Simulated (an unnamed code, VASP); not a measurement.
**PtS2 in two plane-wave programs**

Aim: how closely do two programs agree when they are given the same cell, functional and k mesh? The cell is taken from a series of runs on this material, whose earlier steps may have relaxed, scaled, displaced or heated it; both programs get it as it stands.

Program: the unnamed code. Level of theory: plane waves, with VASP 6.6.1 beside it; PBE. Results are calculated unless marked as measured.

## (1) The starting structure

The cell holds 3 atoms: 1 Pt and 2 S. Its edges and angles: a = 3.555 Å, b = 3.555 Å, c = 30.000 Å, α = 90.0°, β = 90.0°, γ = 120.0°. Vacuum lies along c.

## (2) the unnamed code: zone-centre phonons, PBE, pair 1

The unnamed code runs on its PAW soft_1 files.

Second derivatives magnify differences that forces hide, and they need a tight electronic threshold.

Contents of input.yaml:

```yaml
crystal:
  lattice:
    - [3.5549436484, 0.0, 0.0]
    - [-1.7774718242, 3.0786715085, 0.0]
    - [0.0, 0.0, 30.0]
  atoms:
    - { symbol: Pt, position: [0.3333333333, 0.6666666667, 0.3333333333] }
    - { symbol: S, position: [0.6666666667, 0.3333333333, 0.3781575445] }
    - { symbol: S, position: [0.6666666667, 0.3333333333, 0.2885091221] }
  periodic: [true, true, false]
kpoints:
  mp_grid: { grid: [15, 15, 1] }
hamiltonian:
  xc: pbe
  pseudopotentials: { kind: paw, paw: { folder: soft_1 } }
scf:
  occupations: { method: methfessel_paxton, width: 0.2 }
output:
  eigenvalues: true
phonons:
  method: dfpt
```

Command:

```console
$ dft run input.yaml --threads 4 --pin off --max-ram 16384MiB --backend cpu --events-out ev --progress --plain --runs-dir out
```

Numbers of over 12 decimals in the logs are rounded to 6 here.

The program printed:

```text
Engine: dft, aarch64-unknown-linux-gnu
Pseudopotentials: kind: paw
Pseudopotential: Pt, paw, valence charge 18, recommended cutoff 420 eV (normal), soft_1/Pt.paw
Pseudopotential: S, paw, valence charge 6, recommended cutoff 420 eV (normal), soft_1/S.paw
Functional definition: PBE
  parameter kappa = 0.804
  parameter beta = 0.066725
  exchange = pbe_x(kappa = kappa, mu = beta*pi^2/3)
  correlation = pbe_c(beta = beta)
Crystal: 3 atoms, lattice volume = 328.335 Å³
Basis set: ecut = 420 eV, 6323 PW (Γ), exchange–correlation on 48×48×432 points (8 copies of the dense FFT grid, shifted against one another)
Bands: 19, of which v1, the nominal top of the filled ones, is band 15 counted from 1 (14 counted from 0)
Symmetry: 12 space group operations
k-points: 64 of 225 (irreducible under 2 space group operations, time reversal used)
Non-local potential: Pt, projectors of the file, l = 0: 3, l = 1: 2, l = 2: 2, l = 3: 1
Non-local potential: S, projectors of the file, l = 0: 2, l = 1: 2, l = 2: 1
PAW form: soft (Blöchl's): semilocal exchange-correlation on the pseudo side does not see the compensation charge
PAW one-centre angular grid: Pt, 590 points (default); XC on 64 Gauss nodes
PAW one-centre angular grid: S, 110 points (default); XC on 64 Gauss nodes
Initial density: superposition of atomic densities (neutral atoms: chi_scale 0, normalization atom)
Initial wavefunctions: pseudopotential atomic-orbital guess
Functional: x = pbe(κ = 0.804, μ = 0.219515), c = pbe(β = 0.066725)
SCF iter   1: F=—  HF=-14329.104405 eV  |F-HF|=—  |Δ(HF+E_count)|=         —  Δρ=3.69e-2  dr2=6.04e0  ethr=3.10e-3  ⟨swp⟩=15.6  Hψ=11720  notcnv=0
preconditioner: auto → LDOS  [metal: Δε(μ)=0.034 eV  Ē_g=8.484 eV  σ=0.200 eV  W_gap=0.14  n_scr=16 (ndim 8)  ℏωp=9.6 eV  f_vac=0.781  D(μ)=2.98/eV (n_scr^D=12)  β→1.0]
SCF iter   2: F=—  HF=-14328.261857 eV  |F-HF|=—  |Δ(HF+E_count)|=   8.43e-1  S|Δr|=    0.00e0  Δρ=1.06e-2  dr2=6.25e-1  ethr=3.10e-3  ⟨swp⟩=3.2  Hψ=3232  notcnv=0
SCF iter   3: F=—  HF=-14328.183714 eV  |F-HF|=—  |Δ(HF+E_count)|=   7.81e-2  S|Δr|=    0.00e0  Δρ=6.93e-3  dr2=2.05e-1  ethr=2.08e-3  ⟨swp⟩=4.0  Hψ=3393  notcnv=0
SCF iter   4: F=—  HF=-14328.133865 eV  |F-HF|=—  |Δ(HF+E_count)|=   4.98e-2  S|Δr|=    0.00e0  Δρ=1.26e-3  dr2=1.28e-2  ethr=6.82e-4  ⟨swp⟩=3.3  Hψ=3151  notcnv=0
SCF iter   5: F=—  HF=-14328.131923 eV  |F-HF|=—  |Δ(HF+E_count)|=   1.94e-3  S|Δr|=    0.00e0  Δρ=3.12e-4  dr2=1.49e-4  ethr=4.28e-5  ⟨swp⟩=3.4  Hψ=2724  notcnv=0
SCF iter   6: F=—  HF=-14328.132079 eV  |F-HF|=—  |Δ(HF+E_count)|=   1.57e-4  S|Δr|=    0.00e0  Δρ=4.52e-5  dr2=6.30e-6  ethr=4.98e-7  ⟨swp⟩=3.5  Hψ=3001  notcnv=0
SCF iter   7: F=—  HF=-14328.132093 eV  |F-HF|=—  |Δ(HF+E_count)|=   1.43e-5  S|Δr|=    0.00e0  Δρ=1.25e-5  dr2=5.70e-7  ethr=2.10e-8  ⟨swp⟩=3.5  Hψ=2761  notcnv=0
SCF iter   8: F=—  HF=-14328.132201 eV  |F-HF|=—  |Δ(HF+E_count)|=   1.08e-4  S|Δr|=    0.00e0  Δρ=3.16e-6  dr2=4.36e-8  ethr=1.90e-9  ⟨swp⟩=3.2  Hψ=2701  notcnv=0
SCF iter   9: F=—  HF=-14328.132201 eV  |F-HF|=—  |Δ(HF+E_count)|=   7.80e-8  S|Δr|=    0.00e0  Δρ=6.04e-7  dr2=1.32e-9  ethr=1.45e-10  ⟨swp⟩=3.6  Hψ=2801  notcnv=0
SCF iter  10: F=—  HF=-14328.132201 eV  |F-HF|=—  |Δ(HF+E_count)|=   7.56e-9  S|Δr|=    0.00e0  Δρ=1.25e-7  dr2=8.35e-11  ethr=4.41e-12  ⟨swp⟩=3.6  Hψ=2879  notcnv=0
SCF iter  11: F=-14328.132201 eV  HF=-14328.132201 eV  |F-HF|=8.37e-11  |Δ(HF+E_count)|=   1.35e-9  S|Δr|=    0.00e0  Δρ=3.82e-8  dr2=4.74e-12  ethr=1.00e-12  ⟨swp⟩=18.4  Hψ=11464  notcnv=0
SCF 1 converged in 11 iterations: F = -14328.132201 eV  dr2 = 4.74e-12
  greatest PAW one-centre occupation: 1.000 electrons in one spin orbital (limit 2), on the Pt atom at site 0 (counted from 0), in its partial waves of l = 0
DFPT response loops at Γ: preconditioner auto → none (partly filled bands, converged f_vac=0.783); β = 0.50; Broyden in place of MSR1
SCF converged after 11 iterations
Stability not checked: this state was not tested for a lower state beside it, because cold or Methfessel-Paxton smearing, or corrected tetrahedra, fill the levels in a way that the test cannot read (fill_not_monotonic; see scf.lower_state_search)
Free energy (F): -14328.132201 eV
Harris-Foulkes:  -14328.132201 eV  (|F-HF|=8.37e-11)
Internal energy: -14328.128874 eV  (E = F + TS)
E sigma→0 (E₀):  -14328.131369 eV
Entropy (-TS):   -0.003327 eV (-1.109 meV/atom)
Fermi energy:    -5.133607 eV
--- Per-component energies (eV) ---
  E_band       = -795.134912
  E_kinetic    = 802.632566
  E_local      = -49839.209754  (includes V_loc(G=0)·N_el)
  E_nonlocal   = 272.961327
  E_hartree    = 24368.782695
  E_xc         = -406.950813
  E_vxc        = -432.569151  (∫ρ·V_xc dr)
  E_paw        = -10700.604848  (= ΣΔE_a)
  E_vpaw       = -336.516583  (= ΣTr[D̂ρ^β])
  E_aug_tail   = 0.001112  (compensation charges beyond the density's cutoff)
  E_ewald      = 21174.258840
  E_smearing   = -0.003327  (= −TS)
  E_closure    = 0.000000  (closes the sum)
  Σ components = -14328.132201   (vs F -14328.132201, Δ=0.00e0)
--- Band table (eV; the first three rows and the last of 64) ---
  k-point 0: bands = [... 11 lower, -7.3579, -6.4212, -4.9097, -4.9097, -4.4972, -4.4972, -2.4564, -0.4810]
  k-point 1: bands = [... 11 lower, -7.4234, -6.3843, -5.0258, -4.8512, -4.6715, -4.5935, -2.1951, -0.4183]
  k-point 2: bands = [... 11 lower, -7.6179, -6.3522, -5.2310, -5.0399, -4.8581, -4.6927, -1.5962, -0.2400]
  k-point 63: bands = [... 11 lower, -8.7415, -7.5318, -7.4170, -5.9673, -4.7059, -3.8096, -0.3615, 1.3751]
--- Phonons (Γ-DFPT): 4 representative perturbations + reference, on 64 of 225 k-points (Σ response iterations 23) ---
  k mesh reduced under 2 symmetry operations, with k and −k counted as one. Each operation leaves every solved perturbation unchanged. A smaller set is not used because it would not reduce the number of displacements times k-points to solve
  ASR residual: 6.032e-5 → 0.000e0 eV/Å²; symmetrization residual: 2.539e-5 eV/Å²
  ASR residual per site (eV/Å²): 6.03e-5 3.32e-5 3.32e-5
  Γ frequencies (cm⁻¹): -122.60 -122.60 0.00 0.00 0.00 74.58 124.23 124.23 294.93
  non-analytic LO–TO correction: not included (Born effective charges unavailable; polar crystals: no LO–TO splitting at Γ)
```

Wall time 73 s (4 threads of Arm Neoverse V1, shared host); peak memory 1.5 GiB.

## (3) VASP: zone-centre phonons, PBE, pair 1

The same cell, functional, mesh and smearing now go to VASP, with its own data sets.

Lines of VASP's logs that name or quote its potential files are left out.

Contents of INCAR:

```
SYSTEM = PtS2
PREC = Accurate
ENCUT = 500
EDIFF = 1E-08
NELM = 120
ISMEAR = 1
SIGMA = 0.2
LREAL = .FALSE.
ALGO = Normal
GGA = PE
NBANDS = 17
LASPH = .TRUE.
LORBIT = 11
LWAVE = .FALSE.
LCHARG = .FALSE.
ISIF = 2
LDIPOL = .TRUE.
IDIPOL = 3
DIPOL = 0.5 0.5 0.333
LVHAR = .TRUE.
IBRION = 8
GGA_COMPAT = .FALSE.
NELMDL = -8
KPAR = 2
```

Contents of POSCAR:

```
PtS2
1.0
    3.5549436484      0.0000000000      0.0000000000
   -1.7774718242      3.0786715085      0.0000000000
    0.0000000000      0.0000000000     30.0000000000
Pt S
1 2
Direct
    0.3333333333      0.6666666667      0.3333333333
    0.6666666667      0.3333333333      0.3781575445
    0.6666666667      0.3333333333      0.2885091221
```

Contents of KPOINTS:

```
Automatic mesh
0
Gamma
15 15 1
0 0 0
```

PAW data sets: Pt and S (PBE family, release 64).

Command:

```console
$ mpirun -np 2 vasp_std
```

The program printed:

```text
[banner, memory and clock lines left out]
running    2 mpi-ranks, on    1 nodes
 distrk:  each k-point on    1 cores,    2 groups
 distr:  one band on    1 cores,    1 groups

 POSCAR found type information on POSCAR PtS
 POSCAR found :  2 types and       3 ions
 LDA part: xc-table for (Slater+PW92), standard interpolation
 POSCAR, INCAR and KPOINTS ok, starting setup
 FFT: planning ... GRIDC
 FFT: planning ... GRID_SOFT
 FFT: planning ... GRID
 WAVECAR not read
 entering main loop
       N       E                     dE             d eps       ncg     rms          rms(c)
DAV:   1     0.173388580995E+03    0.17339E+03   -0.67922E+03   918   0.881E+02
DAV:   2     0.587809451806E+01   -0.16751E+03   -0.15937E+03  1574   0.162E+02
DAV:   3    -0.142170864476E+02   -0.20095E+02   -0.19908E+02  1147   0.708E+01
DAV:   4    -0.146338325215E+02   -0.41675E+00   -0.41532E+00  1249   0.121E+01
DAV:   5    -0.146428827139E+02   -0.90502E-02   -0.90469E-02  1300   0.176E+00
DAV:   6    -0.146431925689E+02   -0.30985E-03   -0.30984E-03  1380   0.299E-01
DAV:   7    -0.146432017069E+02   -0.91380E-05   -0.91378E-05  1351   0.412E-02
DAV:   8    -0.146432019956E+02   -0.28875E-06   -0.28879E-06  1423   0.617E-03    0.174E+01
DAV:   9    -0.141082431343E+02    0.53496E+00   -0.10737E+01  1264   0.229E+01    0.134E+01
DAV:  10    -0.137869128841E+02    0.32133E+00   -0.36466E+00  1154   0.181E+01    0.515E+00
DAV:  11    -0.136486971773E+02    0.13822E+00   -0.45328E-01  1102   0.526E+00    0.710E-01
DAV:  12    -0.136426373267E+02    0.60599E-02   -0.42133E-02  1204   0.152E+00    0.232E-01
DAV:  13    -0.136428521825E+02   -0.21486E-03   -0.25160E-03  1198   0.346E-01    0.127E-01
DAV:  14    -0.136428655528E+02   -0.13370E-04   -0.36053E-04  1104   0.167E-01    0.776E-02
[...]
DAV:  24    -0.136428583965E+02   -0.29170E-06   -0.55454E-09  1021   0.248E-04    0.156E-04
DAV:  25    -0.136428588432E+02   -0.44662E-06   -0.12890E-08   885   0.210E-04    0.315E-04
DAV:  26    -0.136428589350E+02   -0.91888E-07   -0.22553E-09  1007   0.197E-04    0.126E-04
DAV:  27    -0.136428590108E+02   -0.75730E-07   -0.65915E-10   986   0.108E-04    0.139E-04
DAV:  28    -0.136428590372E+02   -0.26376E-07    0.62065E-11  1008   0.607E-05    0.187E-05
DAV:  29    -0.136428590661E+02   -0.28908E-07    0.94653E-11   965   0.420E-05    0.312E-05
DAV:  30    -0.136428590775E+02   -0.11410E-07    0.18732E-10   960   0.294E-05    0.162E-05
DAV:  31    -0.136428590809E+02   -0.33840E-08    0.24834E-10   967   0.133E-05
   1 F= -.13642859E+02 E0= -.13641770E+02  d E =-.326684E-02
 Linear response reoptimize wavefunctions to high precision
DAV:   1    -0.136428590833E+02   -0.24893E-08    0.24185E-10   860   0.117E-05
DAV:   2    -0.136428590833E+02   -0.54570E-11    0.25086E-10   914   0.307E-06
 Linear response DOF=           4
 Linear response progress:
  Degree of freedom:   1/  4
       N       E                     dE             d eps       ncg     rms          rms(c)
RMM:   1    -0.257045088360E+00   -0.25705E+00   -0.28481E-01  6925   0.329E+00
RMM:   2    -0.251272730869E+00    0.57724E-02   -0.82316E-03  6026   0.527E-01    0.221E-01
RMM:   3    -0.251302192456E+00   -0.29462E-04   -0.42553E-04  6022   0.124E-01    0.136E-01
RMM:   4    -0.252051381807E+00   -0.74919E-03   -0.60681E-04  6354   0.137E-01    0.274E-02
RMM:   5    -0.252020102720E+00    0.31279E-04   -0.30702E-05  6346   0.364E-02    0.955E-03
RMM:   6    -0.252018034953E+00    0.20678E-05   -0.41801E-06  6637   0.118E-02    0.185E-03
RMM:   7    -0.252007560189E+00    0.10475E-04   -0.13756E-06  6743   0.527E-03    0.903E-04
RMM:   8    -0.252000746522E+00    0.68137E-05   -0.13704E-06  6792   0.131E-03    0.204E-04
RMM:   9    -0.251999879359E+00    0.86716E-06   -0.82743E-07  7021   0.290E-04    0.127E-04
RMM:  10    -0.251998933336E+00    0.94602E-06   -0.90247E-08  6715   0.230E-04    0.304E-05
RMM:  11    -0.251999078640E+00   -0.14530E-06   -0.17627E-07  7345   0.952E-05    0.182E-05
RMM:  12    -0.251999241059E+00   -0.16242E-06    0.43796E-08  6873   0.615E-05    0.420E-06
RMM:  13    -0.251999290864E+00   -0.49805E-07    0.39257E-08  7249   0.444E-05    0.255E-06
RMM:  14    -0.251999307842E+00   -0.16978E-07    0.91533E-09  7124   0.417E-05    0.888E-07
RMM:  15    -0.251999315550E+00   -0.77077E-08    0.11334E-08  7027   0.399E-05    0.420E-07
 first order change of Fermi-energy   0.26377E-03
 force on displaced ion       1 direction 1 :   2.858  -0.021   0.000
 Linear response progress:
  Degree of freedom:   2/  4
       N       E                     dE             d eps       ncg     rms          rms(c)
RMM:   1    -0.311445856838E+00   -0.31145E+00   -0.33105E-01  2239   0.349E+00
RMM:   2    -0.307143596805E+00    0.43023E-02   -0.15526E-02  1589   0.766E-01    0.852E-01
RMM:   3    -0.353227457994E+00   -0.46084E-01   -0.16883E-01  1842   0.142E+00    0.142E+00
RMM:   4    -0.277145782759E+00    0.76082E-01   -0.51548E-02  1644   0.856E-01    0.141E-01
RMM:   5    -0.276908653222E+00    0.23713E-03   -0.21198E-03  1605   0.218E-01    0.591E-02
RMM:   6    -0.277145523338E+00   -0.23687E-03   -0.74292E-05  1614   0.446E-02    0.438E-02
RMM:   7    -0.277413814611E+00   -0.26829E-03   -0.46437E-05  1627   0.299E-02    0.976E-03
RMM:   8    -0.277395231980E+00    0.18583E-04   -0.11052E-06  1645   0.602E-03    0.575E-03
RMM:   9    -0.277446562927E+00   -0.51331E-04   -0.90144E-06  1613   0.104E-02    0.282E-03
RMM:  10    -0.277466899523E+00   -0.20337E-04   -0.23252E-06  1667   0.390E-03    0.114E-03
RMM:  11    -0.277486740705E+00   -0.19841E-04   -0.20835E-06  1674   0.264E-03    0.104E-03
RMM:  12    -0.277504555295E+00   -0.17815E-04   -0.98341E-06  1682   0.226E-03    0.558E-04
RMM:  13    -0.277509567076E+00   -0.50118E-05   -0.17774E-06  1738   0.117E-03    0.361E-04
RMM:  14    -0.277512110385E+00   -0.25433E-05    0.42978E-08  1757   0.122E-03    0.174E-04
[...]
RMM:  20    -0.277503892530E+00    0.18242E-06    0.40929E-08  1697   0.683E-05    0.528E-06
RMM:  21    -0.277503839512E+00    0.53018E-07    0.10301E-08  1663   0.641E-05    0.239E-06
RMM:  22    -0.277503876217E+00   -0.36705E-07   -0.16830E-08  1649   0.499E-05    0.188E-06
RMM:  23    -0.277503919954E+00   -0.43738E-07   -0.14348E-08  1628   0.481E-05    0.903E-07
RMM:  24    -0.277503951855E+00   -0.31901E-07   -0.14893E-08  1633   0.467E-05    0.770E-07
RMM:  25    -0.277503996189E+00   -0.44333E-07   -0.11608E-08  1651   0.463E-05    0.771E-07
RMM:  26    -0.277504010830E+00   -0.14641E-07   -0.10867E-08  1506   0.455E-05    0.461E-07
RMM:  27    -0.277504014443E+00   -0.36127E-08   -0.12119E-08  1558   0.455E-05    0.106E-07
 first order change of Fermi-energy   0.99927E-01
 force on displaced ion       1 direction 3 :   0.000  -0.000   0.894
 Linear response progress:
  Degree of freedom:   3/  4
       N       E                     dE             d eps       ncg     rms          rms(c)
RMM:   1    -0.988023676414E-01   -0.98802E-01    0.83778E-03  9409   0.201E+00
RMM:   2    -0.968850410478E-01    0.19173E-02   -0.29620E-03  6321   0.328E-01    0.136E-01
RMM:   3    -0.969575846634E-01   -0.72544E-04   -0.12886E-04  6236   0.734E-02    0.738E-02
RMM:   4    -0.971744192653E-01   -0.21683E-03   -0.33397E-05  6657   0.408E-02    0.137E-02
RMM:   5    -0.971981484203E-01   -0.23729E-04   -0.82648E-07  6940   0.995E-03    0.493E-03
RMM:   6    -0.971902657339E-01    0.78827E-05   -0.14249E-06  6904   0.484E-03    0.388E-03
RMM:   7    -0.971869771956E-01    0.32885E-05   -0.10399E-06  6798   0.254E-03    0.103E-03
RMM:   8    -0.971900218935E-01   -0.30447E-05   -0.31091E-07  7046   0.881E-04    0.239E-04
RMM:   9    -0.971902878702E-01   -0.26598E-06    0.10512E-07  7094   0.232E-04    0.119E-04
RMM:  10    -0.971902215716E-01    0.66299E-07    0.48212E-08  7011   0.133E-04    0.539E-05
RMM:  11    -0.971902045457E-01    0.17026E-07    0.30359E-08  6999   0.939E-05    0.136E-05
RMM:  12    -0.971902271161E-01   -0.22570E-07    0.25612E-08  7324   0.560E-05    0.967E-06
RMM:  13    -0.971902514328E-01   -0.24317E-07    0.41402E-08  7062   0.516E-05    0.385E-06
RMM:  14    -0.971902640294E-01   -0.12597E-07   -0.10438E-08  7390   0.492E-05    0.177E-06
RMM:  15    -0.971902621467E-01    0.18827E-08   -0.86768E-09  6963   0.468E-05    0.660E-07
 first order change of Fermi-energy  -0.99073E-04
 force on displaced ion       2 direction 1 :  -0.254  -0.006   0.003
 Linear response progress:
  Degree of freedom:   4/  4
       N       E                     dE             d eps       ncg     rms          rms(c)
RMM:   1    -0.143423483810E+00   -0.14342E+00    0.39302E-02  2418   0.205E+00
RMM:   2    -0.137297231134E+00    0.61263E-02   -0.54431E-03  1597   0.486E-01    0.416E-01
RMM:   3    -0.144364756472E+00   -0.70675E-02   -0.27502E-02  1749   0.582E-01    0.604E-01
RMM:   4    -0.132204600748E+00    0.12160E-01   -0.74159E-03  1656   0.351E-01    0.144E-01
RMM:   5    -0.132216056634E+00   -0.11456E-04   -0.36013E-04  1611   0.957E-02    0.521E-02
RMM:   6    -0.132369364436E+00   -0.15331E-03   -0.39587E-05  1621   0.336E-02    0.209E-02
RMM:   7    -0.132430052418E+00   -0.60688E-04   -0.15363E-05  1594   0.237E-02    0.122E-02
RMM:   8    -0.132484987199E+00   -0.54935E-04   -0.30064E-06  1637   0.798E-03    0.294E-03
RMM:   9    -0.132526963246E+00   -0.41976E-04   -0.16389E-06  1655   0.427E-03    0.145E-03
RMM:  10    -0.132556781659E+00   -0.29818E-04   -0.88028E-07  1663   0.240E-03    0.744E-04
RMM:  11    -0.132596455138E+00   -0.39673E-04   -0.19153E-06  1638   0.241E-03    0.311E-04
RMM:  12    -0.132601702829E+00   -0.52477E-05   -0.33152E-06  1721   0.860E-04    0.207E-04
RMM:  13    -0.132607439620E+00   -0.57368E-05   -0.15339E-06  1700   0.911E-04    0.128E-04
RMM:  14    -0.132608170609E+00   -0.73099E-06   -0.81579E-07  1758   0.465E-04    0.715E-05
[...]
RMM:  20    -0.132604261584E+00    0.10171E-06   -0.17174E-07  1727   0.819E-05    0.252E-06
RMM:  21    -0.132604272969E+00   -0.11386E-07   -0.12542E-07  1649   0.615E-05    0.109E-06
RMM:  22    -0.132604308879E+00   -0.35910E-07   -0.48675E-08  1656   0.631E-05    0.862E-07
RMM:  23    -0.132604320929E+00   -0.12050E-07   -0.85879E-08  1640   0.589E-05    0.668E-07
RMM:  24    -0.132604389864E+00   -0.68935E-07   -0.36012E-08  1691   0.597E-05    0.428E-07
RMM:  25    -0.132604411117E+00   -0.21253E-07   -0.47767E-08  1591   0.584E-05    0.324E-07
RMM:  26    -0.132604425856E+00   -0.14740E-07   -0.46448E-08  1696   0.586E-05    0.157E-07
RMM:  27    -0.132604429558E+00   -0.37018E-08   -0.44019E-08  1514   0.582E-05    0.555E-08
 first order change of Fermi-energy  -0.11370E+01
 force on displaced ion       2 direction 3 :   0.000  -0.000  -5.972
 Linear response finished
```

Hardware: 2 MPI ranks of Intel Xeon 6975P-C (Granite Rapids), shared host.

## A fault in the set-up: the dipole correction in a response run

The input of VASP's phonon run in step 3 combines linear response (IBRION = 8) with the dipole correction (LDIPOL). VASP doesn't warn of that, but in this version the combination can spoil the modes that move atoms along the normal. The modes show it: a free slab can be moved in any direction at no cost, so three of them must be zero, yet only two lie within 10 cm⁻¹ of zero.

The rerun leaves the dipole correction out. Changes to INCAR:

```diff
-LDIPOL = .TRUE.
-IDIPOL = 3
-DIPOL = 0.5 0.5 0.333
-LVHAR = .TRUE.
-KPAR = 2
+KPAR = 8
```

KPAR shares the k points among the ranks. The runs side by side:

| run | LDIPOL |
| --- | --- |
| first run | on |
| rerun | off |
| finite displacements | on |

The modes in cm⁻¹, with imaginary ones negative and each column sorted, so that a row need not be the same vibration throughout:

| no. | first run | rerun | finite displacements | unnamed code, unchanged |
| --- | --- | --- | --- | --- |
| 1 | -127.0 | -127.0 | -127.2 | -122.6 |
| 2 | -127.0 | -127.0 | -127.2 | -122.6 |
| 3 | -43.2 | 0.0 | -0.6 | 0.0 |
| 4 | 0.1 | 0.0 | 0.2 | 0.0 |
| 5 | 0.1 | 0.0 | 0.2 | 0.0 |
| 6 | 125.6 | 78.6 | 73.8 | 74.6 |
| 7 | 128.2 | 128.2 | 124.0 | 124.2 |
| 8 | 128.2 | 128.2 | 124.0 | 124.2 |
| 9 | 293.5 | 293.2 | 293.1 | 294.9 |

Finite displacements (IBRION = 6) are an independent check, and do work with the dipole correction. Row by row, the rerun and that check differ by at most 4.8 cm⁻¹. The first run was on 2 MPI ranks of Intel Xeon 6975P-C (Granite Rapids), shared host. The new runs used another build of VASP 6.6.1, on 8 MPI ranks of AMD EPYC (Zen 3) in a virtual machine, shared host.

Row by row, the first run and the rerun differ most at no. 3 (-43.2 against 0.0 cm⁻¹) and no. 6 (125.6 against 78.6 cm⁻¹). Row by row, the rerun and the unnamed code differ by at most 4.4 cm⁻¹. The new values replace the first ones. The other numbers above are still those of the first settings.

(Part 1 of 2 ends here.)

[Lines on the potential files, build, host, timing and source positions are cut from VASP's logs without a mark.]

[Logs are printed without paths, hosts, clocks, repeated set-up lines and the standing remarks that a program may print on its own settings, such as how far it seeks lower states.]

[Hosts, paths, dates, database ids (printed as entryN), source tags and the programs' standing remarks are cut or masked in the printed files.]

[VASP runs that did not converge can be left out without a line of their own.]
